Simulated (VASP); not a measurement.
# Fe (P1) in VASP: a series of runs

Runs on Fe. Level: PBE. Tasks: single point.

Program: VASP 6.6.1. These are calculated values, not measurements. Logs are shortened: lines on timing, memory, paths and dates and some standing lists are left out, and cuts for length are marked.

## Step 1: The cell of the first run

The typed cell holds 16 atoms: a = 5.925 Å, b = 5.925 Å, c = 5.925 Å, α = 90.00°, β = 90.00°, γ = 90.00°.

## Step 2: Single point, PBE

File INCAR:

```
  PREC = Accurate
  ENCUT = 520
  EDIFF = 1E-6
  ISMEAR = -1
  SIGMA = 0.3
  LREAL = Auto
  LASPH = T
  NELM = 60
  ALGO = Normal
  ISIF = 2
  LWAVE = F
  LCHARG = F
  GGA = PE
  NBANDS = 78
```

File KPOINTS:

```
regular mesh
0
Gamma
  2 2 2
```

File POSCAR:

```
Fe
1.0
    5.9252880000      0.0000000000      0.0000000000
    0.0000000000      5.9252880000      0.0000000000
    0.0000000000      0.0000000000      5.9252880000
Fe
16
Direct
    0.0631699252     -0.0470525652     -0.0198302597
    0.5051062497     -0.0463606157     -0.0109361773
   -0.0035103779      0.5650020725      0.0217373400
    0.1334956208      0.0271210446      0.5381004265
    0.2318537091      0.3310893918      0.2269594322
    0.5973549303      0.5268267129      0.0638449979
    0.5262022707      0.0955059062      0.5441592037
    0.7782575294      0.1848348975      0.2032306278
   -0.0286399581      0.4332110102      0.5208016893
    0.2861801823      0.7795232907      0.3105840594
    0.2323768904      0.3580754218      0.8085345387
    0.5740311695      0.4672009192      0.4667452451
    0.7396264958      0.7912864320      0.3258069481
    0.7939023386      0.2303347955      0.7875229018
    0.3163559307      0.7175853731      0.7353735380
    0.7588829437      0.8078594661      0.7112734436
```

Potentials or basis: VASP PAW PBE potentials, release 64 (Fe).

On the command line:

```
cat potpaw_PBE.64/Fe/POTCAR > POTCAR
mpirun -np 1 vasp_std > vasp.out
```

OUTCAR:

```text
PREC = Accurate
   ENCUT = 520
   EDIFF = 1E-6
   ISMEAR = -1
   LREAL = Auto
   LASPH = T
   NELM = 60
   ISIF = 2
   GGA = PE

 ion  position               nearest neighbor table
   1  0.063  0.953  0.980-   3 2.35  15 2.51   8 2.55  16 2.56  14 2.56  10 2.58   2 2.62   4 2.69
                            11 2.79   5 2.86  13 2.96
   2  0.505  0.954  0.989-  15 2.34  16 2.39   8 2.47  10 2.53  13 2.61   1 2.62   6 2.63  14 2.65
                             7 2.77  11 3.08   5 3.10
   3  0.996  0.565  0.022-  11 2.25   5 2.31   1 2.35   6 2.39  15 2.70  14 2.70  13 2.71  16 2.73
                            10 2.74   8 2.81   9 3.06   9 3.07
   4  0.133  0.027  0.538-  10 2.19   7 2.36  15 2.43   9 2.59  11 2.60   5 2.64   1 2.69  16 2.77
                            14 2.77  13 3.00   8 3.04
   5  0.232  0.331  0.227-   3 2.31   9 2.40  11 2.48  12 2.60   6 2.64   4 2.64  10 2.72   8 2.83
                             1 2.86   7 2.92   2 3.10
   6  0.597  0.527  0.064-  13 2.36   3 2.39  12 2.42   8 2.44   2 2.63   5 2.64  14 2.67  10 2.79
                            15 2.80  11 2.82  16 2.84
   7  0.526  0.096  0.544-  12 2.27  14 2.29   4 2.36  16 2.41  13 2.55   8 2.57  10 2.73   2 2.77
                            15 2.80  11 2.81   5 2.92
   8  0.778  0.185  0.203-   6 2.44  13 2.45   2 2.47  14 2.48   1 2.55   7 2.57  12 2.59   9 2.65
                             3 2.81   5 2.83   4 3.04
   9  0.971  0.433  0.521-  14 2.25  11 2.34  12 2.38   5 2.40   4 2.59   8 2.65  13 2.78  16 2.79
                            15 2.94  10 3.04   3 3.06   3 3.07
  10  0.286  0.780  0.311-   4 2.19   2 2.53  15 2.55   1 2.58  12 2.68  13 2.69   5 2.72   7 2.73
                             3 2.74   6 2.79   9 3.04
  11  0.232  0.358  0.809-  15 2.23   3 2.25   9 2.34   5 2.48   4 2.60  14 2.71   1 2.79   7 2.81
                             6 2.82  12 2.94   2 3.08
  12  0.574  0.467  0.467-   7 2.27  13 2.31   9 2.38   6 2.42   8 2.59   5 2.60  15 2.66  10 2.68
                            14 2.70  16 2.72  11 2.94
  13  0.740  0.791  0.326-  16 2.29  12 2.31   6 2.36   8 2.45   7 2.55   2 2.61  10 2.69   3 2.71
                             9 2.78   1 2.96   4 3.00
  14  0.794  0.230  0.788-   9 2.25   7 2.29   8 2.48  16 2.55   1 2.56   2 2.65   6 2.67  12 2.70
                             3 2.70  11 2.71   4 2.77
  15  0.316  0.718  0.735-  11 2.23   2 2.34   4 2.43   1 2.51  10 2.55  12 2.66  16 2.68   3 2.70
                             6 2.80   7 2.80   9 2.94
  16  0.759  0.808  0.711-  13 2.29   2 2.39   7 2.41  14 2.55   1 2.56  15 2.68  12 2.72   3 2.73
                             4 2.77   9 2.79   6 2.84

  LATTYP: Found a simple cubic cell.
 ALAT       =     5.9252880000

  Lattice vectors:

 A1 = (   5.9252880000,   0.0000000000,   0.0000000000)
 A2 = (   0.0000000000,   5.9252880000,   0.0000000000)
 A3 = (   0.0000000000,   0.0000000000,   5.9252880000)

Analysis of symmetry for initial positions (statically):
=====================================================================
 Subroutine PRICEL returns:
 Original cell was already a primitive cell.
[... 148 lines left out ...]
   ISMEAR =    -1;   SIGMA  =   0.30  broadening in eV -4-tet -1-fermi 0-gaus
   EFERMI_NEDOS =   21; number of points for ismear=-14 and -15
   IALGO  =     38    algorithm
   IMIX   =      4    mixing-type and parameters
     AMIX     =   0.40;   BMIX     =  1.00
     AMIX_MAG =   1.60;   BMIX_MAG =  1.00
  volume/ion in A,a.u.               =      13.00        87.74
  Fermi-wavevector in a.u.,A,eV,Ry     =   1.392415  2.631283 26.379241  1.938820
  Thomas-Fermi vector in A             =   2.516160
   LORBIT       =      0    0 simple, 1 ext, 2 COOP (PROOUT), +10 PAW based schemes
   GGA     = PE    functional components
   LHFCALC =     F    Hartree Fock is set to
   AEXX    =    0.0000 exact exchange contribution
   IVDW    =     0    specifies the selected vdW correction
   LEPSILON=     F    determine dielectric tensor
   LRPA    =     F    only Hartree local field effects (RPA)
 non-spin polarized calculation
  energy-cutoff  :      520.00
  volume of cell :      208.03
 maximum number of plane-waves:      5622
 NGX is ok and might be reduce to    48
   NGX = 23   NGY = 23   NGZ = 23

 number of electron     127.9999997 magnetization

 Free energy of the ion-electron system (eV)
  ---------------------------------------------------
  ext. energy  EPLUGINS =         0.00000000
  ---------------------------------------------------
  free energy    TOTEN  =      -125.37239307 eV

  energy without entropy =     -115.74115907  energy(sigma->0) =     -120.55677607

 E-fermi :   4.6479     XC(G=0): -12.3430

 val. band max:        4.6440352667   @ k =   0.0000   0.0000   0.5000
 cond. band min:       4.6482883526   @ k =   0.5000   0.5000   0.0000
 fundamental gap:      0.0042530859
 Fermi energy:         4.6479104146

 k-point     1 :       0.0000    0.0000    0.0000
  band No.  band energies     occupation
      1      -3.0336      2.00000
      2       0.4002      2.00000
      3       0.4474      2.00000
      4       0.4791      2.00000
      5       0.5660      2.00000
      6       0.7386      2.00000
[... 621 lines left out ...]
     75       5.0873      0.37548
     76       5.1588      0.30817
 [bands above 76 left out]

------------------------ aborting loop because EDIFF is reached ----------------------------------------

  FORCE on cell =-STRESS in cart. coord.  units (eV):
  Direction    XX          YY          ZZ          XY          YZ          ZX
  --------------------------------------------------------------------------------------
  -------------------------------------------------------------------------------------
  Total      -32.3438073    -25.9751497    -30.5277224     -0.8535282      0.5408981     -0.4716290
  in kB     -249.0997721   -200.0507801   -235.1129734     -6.5735513      4.1657924     -3.6323080
  external PRESSURE =    -228.0878419 kB  Pullay stress =       0.0000000 kB

 VOLUME and BASIS-vectors are now :
 -----------------------------------------------------------------------------
  energy-cutoff  :      520.00
  volume of cell :      208.03
      direct lattice vectors                 reciprocal lattice vectors
     5.925288000  0.000000000  0.000000000     0.168768168  0.000000000  0.000000000
     0.000000000  5.925288000  0.000000000     0.000000000  0.168768168  0.000000000
     0.000000000  0.000000000  5.925288000     0.000000000  0.000000000  0.168768168

 POSITION                                       TOTAL-FORCE (eV/Angst)
 -----------------------------------------------------------------------------------
      0.37430      5.64649      5.80779        -0.002574      0.473979      0.083987
      2.99290      5.65059      5.86049        -0.283463      0.433773      0.383851
      5.90449      3.34780      0.12880        -0.481344      0.416272      0.408201
      0.79100      0.16070      3.18840        -1.315098      0.687094      0.484623
      1.37380      1.96180      1.34480         0.538834     -0.731085      0.254988
      3.53950      3.12160      0.37830        -0.607568     -0.024538     -0.661423
[... 8 lines left out ...]
      1.87450      4.25190      4.35730         0.242675      0.069422     -0.336989
      4.49660      4.78680      4.21450         0.293517     -0.512783      0.628141
 -----------------------------------------------------------------------------------
    total drift:                                0.000284      0.001099     -0.002730

  FREE ENERGIE OF THE ION-ELECTRON SYSTEM (eV)
  ---------------------------------------------------
  free  energy   TOTEN  =      -125.3723930698 eV

  energy  without entropy=     -115.7411590703  energy(sigma->0) =     -120.55677607
```

stdout:

```text
POSCAR found type information on POSCAR Fe
 POSCAR found :  1 types and      16 ions
 scaLAPACK will be used
 LDA part: xc-table for (Slater+PW92), standard interpolation
 POSCAR, INCAR and KPOINTS ok, starting setup
 FFT: planning ... GRIDC
[... 16 lines left out ...]
|     the parameter NBANDS in file INCAR to ensure that the highest band      |
|     is unoccupied at all k-points. It is always recommended to include      |
|     a few unoccupied bands to accelerate the convergence of                 |
|     molecular-dynamics runs (even for insulators or semiconductors),        |
|     since the presence of unoccupied bands improves wavefunction            |
|     prediction and helps to suppress 'band-crossings'.                      |
|                                                                             |
 -----------------------------------------------------------------------------
```

It took 8.8 min on 1 thread of Intel Xeon 6975P-C (Granite Rapids), shared host; peak memory 0.36 GiB.

What came out:

```
Free energy            : -125.3724 eV
Pressure               : -22.8 GPa
Largest force          : 1.723 eV/Å
Band gap on the k mesh : zero (band 64 reaches 4.70 eV, above the bottom of band 65 at 4.59 eV)
```

Forces on the atoms (eV/Å):
```
Fe  -0.003  0.474  0.084
Fe  -0.283  0.434  0.384
Fe  -0.481  0.416  0.408
Fe  -1.315  0.687  0.485
Fe   0.539 -0.731  0.255
Fe  -0.608 -0.025 -0.661
Fe  -0.464 -0.802 -0.499
Fe   0.555  0.493  0.394
Fe   0.240  1.054 -0.835
Fe   0.496 -0.856 -0.644
Fe   0.895 -1.457 -0.212
Fe  -0.796  0.189  0.523
Fe   0.540  0.717 -0.735
Fe   0.149 -0.151  0.761
Fe   0.243  0.069 -0.337
Fe   0.294 -0.513  0.628
```

Stress tensor (GPa, compression positive):
```
-24.91  -0.66  -0.36
 -0.66 -20.01   0.42
 -0.36   0.42 -23.51
```

Levels at points of the mesh, in eV from the Fermi level:
```tsv
k point	band 62	band 63	band 64	band 65	band 66	band 67
(0.00, 0.00, 0.00)	-0.10	-0.05	-0.01	0.07	0.10	0.21
(0.50, 0.00, 0.00)	-0.08	-0.01	0.04	0.09	0.18	0.21
(0.00, 0.50, 0.00)	0.01	0.03	0.05	0.11	0.15	0.18
(0.00, 0.00, 0.50)	-0.06	-0.04	0.00	0.10	0.13	0.22
(0.50, 0.50, 0.00)	-0.15	-0.07	-0.03	0.00	0.04	0.10
(0.00, 0.50, 0.50)	-0.17	-0.11	-0.04	0.01	0.05	0.10
(0.50, 0.00, 0.50)	-0.19	-0.10	-0.09	-0.06	0.04	0.09
(0.50, 0.50, 0.50)	-0.13	-0.04	0.01	0.08	0.09	0.14
```

Caveat: the k points lie up to 0.53 Å⁻¹ apart; the run has no spin polarisation; forces of over 1 eV/Å act on the atoms, so gaps and moduli don't describe the material at rest. Spin polarisation is off, so any magnetic state and its effect on volume and gap are missing.

[end of part 1 of 2]

A closer look at the VASP input:

The output of one of the VASP runs behind these results (Fe, PBE, 2×2×2 mesh) holds a warning:

```
Your highest band is occupied at some k-points! Unless you are
performing a calculation for an insulator or semiconductor, without
unoccupied bands, you have included TOO FEW BANDS!! Please increase
the parameter NBANDS in file INCAR to ensure that the highest band
is unoccupied at all k-points. It is always recommended to include
a few unoccupied bands to accelerate the convergence of
molecular-dynamics runs (even for insulators or semiconductors),
since the presence of unoccupied bands improves wavefunction
prediction and helps to suppress 'band-crossings'.
```

With 78 bands the highest one wasn't always empty. A run without an empty band can't tell whether further states should be occupied, and if they should, its results are off.

So the calculation was run again with this line in the INCAR, all else as before:

```
NBANDS = 110
```

The warning no longer appears.

|  | first run | second run |
| --- | --- | --- |
| energy per atom, σ → 0 (eV) | -7.5348 | -7.5190 |
| pressure (GPa) | -22.81 | -21.82 |
| largest force on an atom (eV/Å) | 1.723 | 1.777 |

With the change the energy per atom rises by 0.0158 eV and the pressure rises by 0.99 GPa. As far as this setting goes, the second run's values are the better ones. The other settings and the input cell are as before, and weren't tested.

Both runs used VASP 6.6.1, the later one in a build with local bug fixes that don't change this comparison. The second took 11 min on one core of an Intel Xeon Platinum 8375C, on a shared host.
